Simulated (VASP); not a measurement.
## Which magnetic order does Pm take?

Is Pm a ferromagnet or an antiferromagnet at this level? The start is a computed cell from the Materials Project.

Program: VASP 6.6.1. Level of theory: PBE, spin-polarised, from parallel moments; plane waves and PAW (Pm), in the first sound run; inputs show where later runs differ. Results are calculated unless marked as measured.

Report form: the programs' logs are mostly left out.

**1. Starting point**

It takes space group P6_3/mmc (No. 194, hexagonal). The conventional cell has a = 3.676 Å, b = 3.676 Å, c = 11.799 Å, α = 90.00°, β = 90.00°, γ = 120.00°. Nearest to Pm lie 12 Pm at 3.63 to 3.68 Å. Nearest to Pm lie 12 Pm at 3.63 to 3.68 Å.

Coordinates:

```xyz
4
Lattice="3.6762 0.0000 0.0000 -1.8381 3.1837 0.0000 0.0000 0.0000 11.7991" Properties=species:S:1:pos:R:3 pbc="T T T"
Pm    1.8381    1.0612    8.8493
Pm    0.0000    0.0000    5.8996
Pm    0.0000    2.1224    2.9498
Pm    0.0000    0.0000    0.0000
```

**2. Magnetic order, start order fm, signs ++++**

Each run starts from other signs of the moments at the same geometry and cutoff; gentle mixing helps it keep them. Any wave vector in a name is a fraction of the reciprocal vectors of the first cell as typed.

INCAR reads:

```
SYSTEM = Pm
PREC = Accurate
ENCUT = 410
EDIFF = 1E-06
NELM = 150
ISMEAR = 0
SIGMA = 0.05
LREAL = .FALSE.
ALGO = Normal
GGA = PE
NBANDS = 48
ISPIN = 2
MAGMOM = 4 4 4 4
LASPH = .TRUE.
LMAXMIX = 6
AMIX = 0.2
BMIX = 1E-04
AMIX_MAG = 0.8
BMIX_MAG = 1E-04
LORBIT = 11
LWAVE = .FALSE.
LCHARG = .TRUE.
```

POSCAR reads:

```
Pm
1.0
    3.6761810624      0.0000000000      0.0000000000
   -1.8380905312      3.1836661890      0.0000000000
    0.0000000000      0.0000000000     11.7991114600
Pm
4
Direct
    0.6666666667      0.3333333333      0.7500000000
    0.0000000000      0.0000000000      0.5000000000
    0.3333333333      0.6666666667      0.2500000000
    0.0000000000      0.0000000000      0.0000000000
```

KPOINTS reads:

```
Automatic mesh
0
Gamma
6 6 2
0 0 0
```

Potentials, in the order of the species: Pm (PBE family, release 64).

On the command line:

```console
> mpirun -np 1 vasp_std
```

The job ended after 10 min (1 MPI rank of Intel Xeon 6975P-C (Granite Rapids), shared host; peak memory 0.3 GiB).

The magnetic state follows from one typed start and may not be the lowest. The k-mesh is coarse for a metal. Without U or exact exchange the f electrons of Pm come out too delocalised, which can shrink the cell and pin f bands at the Fermi level.

This step gave:

| Quantity | Value |
| --- | --- |
| electronic cycles | 128 |
| electrons | 60 |
| free energy (TOTEN) | -30.47 eV |
| energy at zero smearing | -30.44 eV |
| Fermi energy | 5.808 eV |
| moment of the cell, from the last line of the log | 21.34 μB |
| labelled metallic, from the levels on this mesh | yes |

Spin moment in the PAW sphere by atom:

| atom | spin moment in the PAW sphere (μB) |
| --- | --- |
| Pm1 | 4.63 |
| Pm2 | 4.63 |
| Pm3 | 4.63 |
| Pm4 | 4.63 |

Spin density in the ac plane at fractional y = 0.000, with atoms of Pm within 0.2 Å of it.

Values in e/Å³, 24 rows by 14 columns, each cell a mean:
```
4.1 3.0 1.1 0.2 0.1 0.0 0.0 0.0 0.0 0.0 0.1 0.4 1.6 3.4
0.3 0.3 0.2 0.1 0.0 0.0 0.0 0.0 0.0 0.0 0.0 0.1 0.2 0.3
0.0 0.0 0.0 0.0 0.0 0.0 0.0 0.0 0.0 0.0 0.0 0.0 0.0 0.0
0.0 0.0 0.0 0.0 0.0 0.0 0.0 0.0 0.0 0.0 0.0 0.0 0.0 0.0
0.0 0.0 0.0 0.0 0.0 0.0 0.0 0.0 0.0 0.0 0.0 0.0 0.0 0.0
0.0 0.0 0.0 0.0 0.0 0.1 0.1 0.1 0.1 0.1 0.0 0.0 0.0 0.0
0.0 0.0 0.0 0.0 0.0 0.1 0.1 0.0 0.1 0.1 0.0 0.0 0.0 0.0
0.0 0.0 0.0 0.0 0.0 0.0 0.0 0.0 0.0 0.0 0.0 0.0 0.0 0.0
0.0 0.0 0.0 0.0 0.0 0.0 0.0 0.0 0.0 0.0 0.0 0.0 0.0 0.0
0.0 0.1 0.1 0.0 0.0 0.0 0.0 0.0 0.0 0.0 0.0 0.0 0.1 0.1
1.1 1.0 0.4 0.1 0.0 0.0 0.0 0.0 0.0 0.0 0.0 0.1 0.5 1.1
6.1 4.4 1.8 0.3 0.1 0.0 0.0 0.0 0.0 0.0 0.1 0.6 2.4 5.0
4.3 3.1 1.2 0.2 0.1 0.0 0.0 0.0 0.0 0.0 0.1 0.4 1.6 3.5
0.2 0.3 0.2 0.1 0.0 0.0 0.0 0.0 0.0 0.0 0.0 0.1 0.2 0.3
0.0 0.0 0.0 0.0 0.0 0.0 0.0 0.0 0.0 0.0 0.0 0.0 0.0 0.0
0.0 0.0 0.0 0.0 0.0 0.0 0.0 0.0 0.0 0.0 0.0 0.0 0.0 0.0
0.0 0.0 0.0 0.0 0.0 0.0 0.0 0.0 0.0 0.0 0.0 0.0 0.0 0.0
0.0 0.0 0.0 0.0 0.0 0.1 0.1 0.1 0.1 0.1 0.0 0.0 0.0 0.0
0.0 0.0 0.0 0.0 0.0 0.1 0.1 0.0 0.1 0.1 0.0 0.0 0.0 0.0
0.0 0.0 0.0 0.0 0.0 0.0 0.0 0.0 0.0 0.0 0.0 0.0 0.0 0.0
0.0 0.0 0.0 0.0 0.0 0.0 0.0 0.0 0.0 0.0 0.0 0.0 0.0 0.0
0.0 0.1 0.1 0.0 0.0 0.0 0.0 0.0 0.0 0.0 0.0 0.0 0.1 0.1
1.3 1.1 0.4 0.1 0.0 0.0 0.0 0.0 0.0 0.0 0.0 0.1 0.6 1.2
6.1 4.4 1.8 0.3 0.1 0.0 0.0 0.0 0.0 0.0 0.1 0.6 2.4 4.9
```
Columns run along a (3.7 Å), rows up along c (11.8 Å). Atoms in or near the plane, at fractional coordinates: Pm at (0.00, 0.50), Pm at (0.00, 0.00).

Valence density in the ac plane at fractional y = 0.000, with atoms of Pm within 0.2 Å of it. It is the smooth field of the valence electrons, not physical close to the nuclei.

Values in e/Å³, 24 rows by 14 columns, each cell a mean:
```
5.2 4.7 3.0 1.2 0.5 0.2 0.1 0.1 0.1 0.2 0.6 1.7 3.5 4.9
1.6 1.5 0.9 0.4 0.2 0.1 0.1 0.1 0.1 0.1 0.2 0.5 1.1 1.6
0.2 0.2 0.2 0.1 0.1 0.1 0.1 0.1 0.1 0.1 0.1 0.1 0.2 0.2
0.1 0.1 0.1 0.1 0.1 0.1 0.1 0.1 0.1 0.1 0.1 0.1 0.1 0.1
0.1 0.1 0.1 0.1 0.1 0.2 0.3 0.3 0.2 0.2 0.1 0.1 0.1 0.1
0.1 0.1 0.1 0.1 0.2 0.3 0.5 0.5 0.4 0.3 0.2 0.1 0.1 0.1
0.1 0.1 0.1 0.1 0.2 0.3 0.4 0.4 0.4 0.3 0.2 0.1 0.1 0.1
0.1 0.1 0.1 0.1 0.1 0.1 0.2 0.2 0.2 0.1 0.1 0.1 0.1 0.1
0.1 0.1 0.1 0.1 0.1 0.1 0.1 0.1 0.1 0.1 0.1 0.1 0.1 0.1
0.5 0.5 0.3 0.2 0.1 0.1 0.1 0.1 0.1 0.1 0.1 0.2 0.4 0.5
2.9 2.7 1.7 0.7 0.3 0.1 0.1 0.1 0.1 0.2 0.3 0.9 2.0 2.8
6.0 5.5 3.8 1.6 0.6 0.2 0.1 0.1 0.1 0.3 0.7 2.2 4.3 5.7
5.2 4.8 3.1 1.2 0.5 0.2 0.1 0.1 0.1 0.2 0.6 1.7 3.6 5.0
1.5 1.4 0.9 0.4 0.2 0.1 0.1 0.1 0.1 0.1 0.2 0.5 1.0 1.5
0.2 0.2 0.2 0.1 0.1 0.1 0.1 0.1 0.1 0.1 0.1 0.1 0.2 0.2
0.1 0.1 0.1 0.1 0.1 0.1 0.1 0.1 0.1 0.1 0.1 0.1 0.1 0.1
0.1 0.1 0.1 0.1 0.1 0.2 0.3 0.3 0.2 0.2 0.1 0.1 0.1 0.1
0.1 0.1 0.1 0.1 0.2 0.3 0.5 0.5 0.4 0.3 0.2 0.1 0.1 0.1
0.1 0.1 0.1 0.1 0.2 0.3 0.4 0.4 0.4 0.3 0.2 0.1 0.1 0.1
0.1 0.1 0.1 0.1 0.1 0.2 0.2 0.2 0.2 0.1 0.1 0.1 0.1 0.1
0.1 0.1 0.1 0.1 0.1 0.1 0.1 0.1 0.1 0.1 0.1 0.1 0.1 0.1
0.5 0.4 0.3 0.2 0.1 0.1 0.1 0.1 0.1 0.1 0.1 0.2 0.3 0.5
3.0 2.8 1.7 0.7 0.3 0.1 0.1 0.1 0.1 0.2 0.3 1.0 2.0 2.9
5.9 5.5 3.8 1.6 0.6 0.2 0.1 0.1 0.1 0.3 0.7 2.2 4.3 5.7
```
Columns run along a (3.7 Å), rows up along c (11.8 Å). Atoms in or near the plane, at fractional coordinates: Pm at (0.00, 0.50), Pm at (0.00, 0.00).

The largest moment at the end is 4.63 μB, and the cell's total moment is 21.34 μB.

**3. Magnetic order, start order AFM 1, signs ++--**

This step: PBE, spin-polarised, from moments of both signs; plane waves and PAW (Pm) (VASP 6.6.1).

INCAR, as its differences from that of step 2:

```diff
@@ -12,3 +12,3 @@
 ISPIN = 2
-MAGMOM = 4 4 4 4
+MAGMOM = 4 4 -4 -4
 LASPH = .TRUE.
```

POSCAR is that of step 2.

KPOINTS is that of step 2.

On the command line:

```console
> mpirun -np 1 vasp_std
```

It took 5 min on 1 MPI rank; peak memory 0.3 GiB.

Numbers from this step:

```
electronic cycles       : 53
free energy (TOTEN)     : -30.45 eV
energy at zero smearing : -30.41 eV
Fermi energy            : 5.800 eV
```

Spin moment in the PAW sphere by atom:

```csv
atom,spin moment in the PAW sphere (μB)
Pm1,4.62
Pm2,4.60
Pm3,-4.62
Pm4,-4.60
```

Force by atom:

```csv
atom,x (eV/Å),y (eV/Å),z (eV/Å),size
Pm1,0.000,0.000,-0.131,0.131
Pm2,0.000,0.000,0.131,0.131
Pm3,0.000,0.000,-0.131,0.131
Pm4,0.000,0.000,0.131,0.131
```

Spin density in the ac plane at fractional y = 0.000, with atoms of Pm within 0.2 Å of it.

Values in e/Å³, 24 rows by 14 columns, each cell a mean:
```
-4.2 -3.0 -1.2 -0.2 -0.1  0.0  0.0  0.0  0.0  0.0 -0.1 -0.4 -1.6 -3.4
-0.4 -0.3 -0.2 -0.1  0.0  0.0  0.0  0.0  0.0  0.0  0.0 -0.1 -0.2 -0.4
 0.0  0.0  0.0  0.0  0.0  0.0  0.0  0.0  0.0  0.0  0.0  0.0  0.0  0.0
 0.0  0.0  0.0  0.0  0.0  0.0  0.0  0.0  0.0  0.0  0.0  0.0  0.0  0.0
 0.0  0.0  0.0  0.0  0.0  0.0  0.0  0.0  0.0  0.0  0.0  0.0  0.0  0.0
 0.0  0.0  0.0  0.0  0.0  0.1  0.1  0.1  0.1  0.1  0.0  0.0  0.0  0.0
 0.0  0.0  0.0  0.0  0.0  0.1  0.1  0.0  0.1  0.1  0.0  0.0  0.0  0.0
 0.0  0.0  0.0  0.0  0.0  0.0  0.0  0.0  0.0  0.0  0.0  0.0  0.0  0.0
 0.0  0.0  0.0  0.0  0.0  0.0  0.0  0.0  0.0  0.0  0.0  0.0  0.0  0.0
 0.1  0.1  0.1  0.0  0.0  0.0  0.0  0.0  0.0  0.0  0.0  0.0  0.1  0.1
 1.3  1.0  0.4  0.1  0.0  0.0  0.0  0.0  0.0  0.0  0.1  0.1  0.5  1.1
 6.2  4.4  1.9  0.4  0.1  0.0  0.0  0.0  0.0  0.1  0.1  0.7  2.5  5.0
 4.3  3.1  1.3  0.2  0.1  0.0  0.0  0.0  0.0  0.0  0.1  0.5  1.7  3.5
 0.3  0.3  0.2  0.1  0.0  0.0  0.0  0.0  0.0  0.0  0.0  0.1  0.2  0.3
 0.0  0.0  0.0  0.0  0.0  0.0  0.0  0.0  0.0  0.0  0.0  0.0  0.0  0.0
 0.0  0.0  0.0  0.0  0.0  0.0  0.0  0.0  0.0  0.0  0.0  0.0  0.0  0.0
 0.0  0.0  0.0  0.0  0.0  0.0  0.0  0.0  0.0  0.0  0.0  0.0  0.0  0.0
 0.0  0.0  0.0  0.0  0.0 -0.1 -0.1 -0.1 -0.1 -0.1  0.0  0.0  0.0  0.0
 0.0  0.0  0.0  0.0  0.0 -0.1 -0.1  0.0 -0.1 -0.1  0.0  0.0  0.0  0.0
 0.0  0.0  0.0  0.0  0.0  0.0  0.0  0.0  0.0  0.0  0.0  0.0  0.0  0.0
 0.0  0.0  0.0  0.0  0.0  0.0  0.0  0.0  0.0  0.0  0.0  0.0  0.0  0.0
-0.1 -0.1 -0.1  0.0  0.0  0.0  0.0  0.0  0.0  0.0  0.0  0.0 -0.1 -0.1
-1.4 -1.1 -0.4 -0.1  0.0  0.0  0.0  0.0  0.0  0.0 -0.1 -0.2 -0.6 -1.2
-6.1 -4.4 -1.9 -0.4 -0.1  0.0  0.0  0.0  0.0 -0.1 -0.1 -0.7 -2.5 -4.9
```
Columns run along a (3.7 Å), rows up along c (11.8 Å). Atoms in or near the plane, at fractional coordinates: Pm at (0.00, 0.50), Pm at (0.00, 0.00).

Valence density in the ac plane at fractional y = 0.000, with atoms of Pm within 0.2 Å of it. It is the smooth field of the valence electrons, not physical close to the nuclei.

Values in e/Å³, 24 rows by 14 columns, each cell a mean:
```
5.2 4.7 3.1 1.3 0.5 0.2 0.1 0.1 0.1 0.2 0.6 1.8 3.5 4.9
1.7 1.5 0.9 0.4 0.2 0.1 0.1 0.1 0.1 0.1 0.2 0.5 1.1 1.6
0.2 0.2 0.2 0.1 0.1 0.1 0.1 0.1 0.1 0.1 0.1 0.1 0.2 0.2
0.1 0.1 0.1 0.1 0.1 0.1 0.1 0.1 0.1 0.1 0.1 0.1 0.1 0.1
0.1 0.1 0.1 0.1 0.1 0.2 0.3 0.3 0.2 0.2 0.1 0.1 0.1 0.1
0.1 0.1 0.1 0.1 0.2 0.4 0.5 0.5 0.4 0.3 0.2 0.1 0.1 0.1
0.1 0.1 0.1 0.1 0.2 0.3 0.4 0.4 0.4 0.3 0.2 0.1 0.1 0.1
0.1 0.1 0.1 0.1 0.1 0.1 0.2 0.2 0.2 0.1 0.1 0.1 0.1 0.1
0.1 0.1 0.1 0.1 0.1 0.1 0.1 0.1 0.1 0.1 0.1 0.1 0.1 0.1
0.5 0.5 0.3 0.2 0.1 0.1 0.1 0.1 0.1 0.1 0.1 0.2 0.4 0.5
3.1 2.7 1.7 0.7 0.3 0.1 0.1 0.1 0.1 0.2 0.3 0.9 2.0 2.9
6.0 5.5 3.9 1.6 0.6 0.2 0.1 0.1 0.1 0.3 0.7 2.3 4.4 5.7
5.3 4.8 3.2 1.3 0.5 0.2 0.1 0.1 0.1 0.2 0.6 1.8 3.6 5.0
1.6 1.4 0.9 0.4 0.2 0.1 0.1 0.1 0.1 0.1 0.2 0.5 1.0 1.5
0.2 0.2 0.2 0.1 0.1 0.1 0.1 0.1 0.1 0.1 0.1 0.1 0.2 0.2
0.1 0.1 0.1 0.1 0.1 0.1 0.1 0.1 0.1 0.1 0.1 0.1 0.1 0.1
0.1 0.1 0.1 0.1 0.1 0.2 0.3 0.3 0.2 0.2 0.1 0.1 0.1 0.1
0.1 0.1 0.1 0.1 0.2 0.4 0.5 0.5 0.4 0.3 0.2 0.1 0.1 0.1
0.1 0.1 0.1 0.1 0.2 0.3 0.4 0.4 0.4 0.3 0.2 0.1 0.1 0.1
0.1 0.1 0.1 0.1 0.1 0.1 0.2 0.2 0.2 0.1 0.1 0.1 0.1 0.1
0.1 0.1 0.1 0.1 0.1 0.1 0.1 0.1 0.1 0.1 0.1 0.1 0.1 0.1
0.5 0.4 0.3 0.2 0.1 0.1 0.1 0.1 0.1 0.1 0.1 0.2 0.3 0.5
3.2 2.8 1.7 0.7 0.3 0.1 0.1 0.1 0.1 0.2 0.3 1.0 2.0 2.9
5.9 5.5 3.9 1.6 0.6 0.2 0.1 0.1 0.1 0.3 0.7 2.3 4.4 5.7
```
Columns run along a (3.7 Å), rows up along c (11.8 Å). Atoms in or near the plane, at fractional coordinates: Pm at (0.00, 0.50), Pm at (0.00, 0.00).

The largest moment at the end is 4.62 μB, and the cell's total moment is 0.00 μB.

**4. Magnetic order, start order AFM 2, signs +-+-**

INCAR, as its differences from that of step 3:

```diff
@@ -12,3 +12,3 @@
 ISPIN = 2
-MAGMOM = 4 4 -4 -4
+MAGMOM = 4 -4 4 -4
 LASPH = .TRUE.
@@ -21,2 +21,2 @@
 LWAVE = .FALSE.
-LCHARG = .TRUE.
+LCHARG = .FALSE.
```

POSCAR is that of step 3.

KPOINTS is that of step 3.

On the command line:

```console
> mpirun -np 1 vasp_std
```

Elapsed: 13 min, on 1 MPI rank; peak memory 0.31 GiB.

The electronic loop did not meet EDIFF within NELM cycles, so this run is left out of the comparison.

**5. Magnetic order, start order ferri 3, signs +++-**

INCAR, as its differences from that of step 4:

```diff
@@ -12,3 +12,3 @@
 ISPIN = 2
-MAGMOM = 4 -4 4 -4
+MAGMOM = 4 4 4 -4
 LASPH = .TRUE.
```

POSCAR is that of step 4.

KPOINTS is that of step 4.

On the command line:

```console
> mpirun -np 1 vasp_std
```

It took 7.4 min on 1 MPI rank; peak memory 0.3 GiB.

Spin moment in the PAW sphere by atom:

```
atom  spin moment in the PAW sphere (μB)
 Pm1                                4.51
 Pm2                                4.69
 Pm3                                4.51
 Pm4                               -4.64
```

The largest moment at the end is 4.69 μB, and the cell's total moment is 10.21 μB.

**6. The series together**

Times are for 1 MPI rank of Intel Xeon 6975P-C (Granite Rapids), shared host. The series side by side:

```csv
no.,start order,energy at zero smearing (eV),"moment of the cell, from the last line of the log (μB)",time,memory (GiB)
1,fm,-30.44,21.34,10 min,0.3
2,afm 1,-30.41,0,5 min,0.3
3,ferri 3,-30.50,10.21,7.4 min,0.3
```

**7. No spin polarisation**

This step: PBE, no spin polarisation; plane waves and PAW (Pm) (VASP 6.6.1).

A run without spin shows what magnetism as such gains.

INCAR reads:

```
SYSTEM = Pm
PREC = Accurate
ENCUT = 410
EDIFF = 1E-06
NELM = 150
ISMEAR = 0
SIGMA = 0.05
LREAL = .FALSE.
ALGO = Normal
GGA = PE
NBANDS = 37
LASPH = .TRUE.
LORBIT = 11
LWAVE = .FALSE.
LCHARG = .FALSE.
AMIX = 0.2
BMIX = 1E-04
AMIX_MAG = 0.8
BMIX_MAG = 1E-04
```

POSCAR is that of step 5.

KPOINTS is that of step 5.

On the command line:

```console
> mpirun -np 1 vasp_std
```

Wall time 5.8 min (1 MPI rank); peak memory 0.22 GiB.

The electronic loop did not meet EDIFF within NELM cycles, so this run is left out of the comparison.

**8. Summary**

This step: collinear magnetic orders, PBE; plane waves and PAW (VASP 6.6.1).

Derived from the runs above.

This step gave:

```
mean moment in the lowest run : 4.586 μB
```

Orders, by row:

```csv
order,signs,energy above the lowest (meV/magnetic atom),total moment (μB),mean moment on carriers (μB),gap on the mesh (eV),"signs at the end, of the atoms given a moment"
fm,++++,15.47,21.34,4.63,0,++++
afm 1,++--,23.13,0,4.608,0,++--
ferri 3,+++-,0,10.21,4.586,0,+++-
```

**9. Results**

| Quantity | Value |
| --- | --- |
| mean moment in the lowest run | 4.59 μB |

**Reading.** The 4f electrons of Pm run in the valence without U or exact exchange, which tends to pin them at the Fermi level with wrong fillings; moments, orders and energies that hang on them are not reliable. The lowest run started as ferri 3 and holds 4.59 μB on average over the atoms that were given a moment; the next state, from fm, lies 15.5 meV a magnetic atom higher. It ends with the signs +++- and a net moment of 10.21 μB a cell: opposed moments that don't cancel. No couplings are given: pair constants of the nearest shells miss the energies by 9 meV a magnetic atom. On this k mesh the moments and energy differences of a metal are not converged, and no denser mesh was tried, so the order found is tentative. The order afm 2 ran without a converged result and may lie lower. No other collinear orders were tried, and their comparison leaves spin-orbit coupling out.

**Going back to the run that failed**

The single point in step 7 didn't reach self-consistency in the 150 steps that NELM allowed. Late in its longest cycle it stood at:

```text
DAV: 148    -0.186243285926E+02    0.83914E-02   -0.68528E+00  2048   0.148E+01    0.597E+00
DAV: 149    -0.186353208027E+02   -0.10992E-01   -0.66612E+00  2048   0.141E+01    0.436E+00
DAV: 150    -0.186295669592E+02    0.57538E-02   -0.68861E+00  2048   0.148E+01
```

VASP says so:

```text
 -----------------------------------------------------------------------------
|                                                                             |
|           W    W    AA    RRRRR   N    N  II  N    N   GGGG   !!!           |
|           W    W   A  A   R    R  NN   N  II  NN   N  G    G  !!!           |
|           W    W  A    A  R    R  N N  N  II  N N  N  G       !!!           |
|           W WW W  AAAAAA  RRRRR   N  N N  II  N  N N  G  GGG   !            |
|           WW  WW  A    A  R   R   N   NN  II  N   NN  G    G                |
|           W    W  A    A  R    R  N    N  II  N    N   GGGG   !!!           |
|                                                                             |
|     The electronic self-consistency was not achieved in the given           |
|     number of steps (NELM). The forces and other quantities evaluated       |
|     might not be reliable so examine the results carefully. If you find     |
|     spurious results, we suggest increasing NELM, if you were close to      |
|     convergence or switching to a different ALGO or adjusting the           |
|     density mixing parameters otherwise.                                    |
|                                                                             |
 -----------------------------------------------------------------------------
```

The new tries, beside the failed run:

| run | outcome | wall time |
| --- | --- | --- |
| first run | not converged after 150 cycles | 5.8 min |
| the same settings | not converged after 150 cycles | 3.9 min |
| more electronic steps | not converged after 400 cycles | 9.7 min |
| gentler mixing of the density and more electronic steps | stopped with an error | 7.6 min |
| direct minimisation of the orbitals in place of density mixing and more electronic steps | converged after 357 cycles | 9.3 min |

The first run was on 1 MPI rank of Intel Xeon 6975P-C (Granite Rapids), shared host. The new runs used another build of VASP 6.6.1, on 4 MPI ranks of AMD EPYC (Zen 3) in a virtual machine, shared host. The input that worked differs from the first in these lines:

```diff
-NELM = 150
+NELM = 400
-ALGO = Normal
+ALGO = All
+KPAR = 4
+ISEARCH = 1
```

KPAR shares the k points among the ranks. Started by `mpirun -np 4 vasp_std`, it ends with:

```text
CGA: 357    -0.178774824105E+02   -0.78283E-06   -0.78023E-06   518   0.288E-04  -0.134E-05
 gam= 0.149 g(H,U,f)=  0.125E-04 0.137E-04 0.265E-05 ort(H,U,f) = 0.486E-04-0.421E-04-0.783E-05
 gam= 0.149 trial= 0.039  step=  0.0269 mean=  0.0392
 final diagonalization occupied
   1 F= -.17877482E+02 E0= -.17808911E+02  d E =-.137142E+00
```

Among its results: energy -17.8089 eV; no gap; pressure -5.05 GPa.

[Lines on the potential files, build, host, timing and source positions are cut from VASP's logs without a mark.]

[Logs are printed without paths, hosts, clocks, repeated set-up lines and the standing remarks that a program may print on its own settings, such as how far it seeks lower states.]

[Hosts, paths, dates, database ids (printed as entryN), source tags and the programs' standing remarks are cut or masked in the printed files.]

[In band tables of VASP the shares of atoms and orbitals are scaled to a sum of 1 inside the atoms' spheres.]

[Runs that stopped without an error message from VASP are left out.]
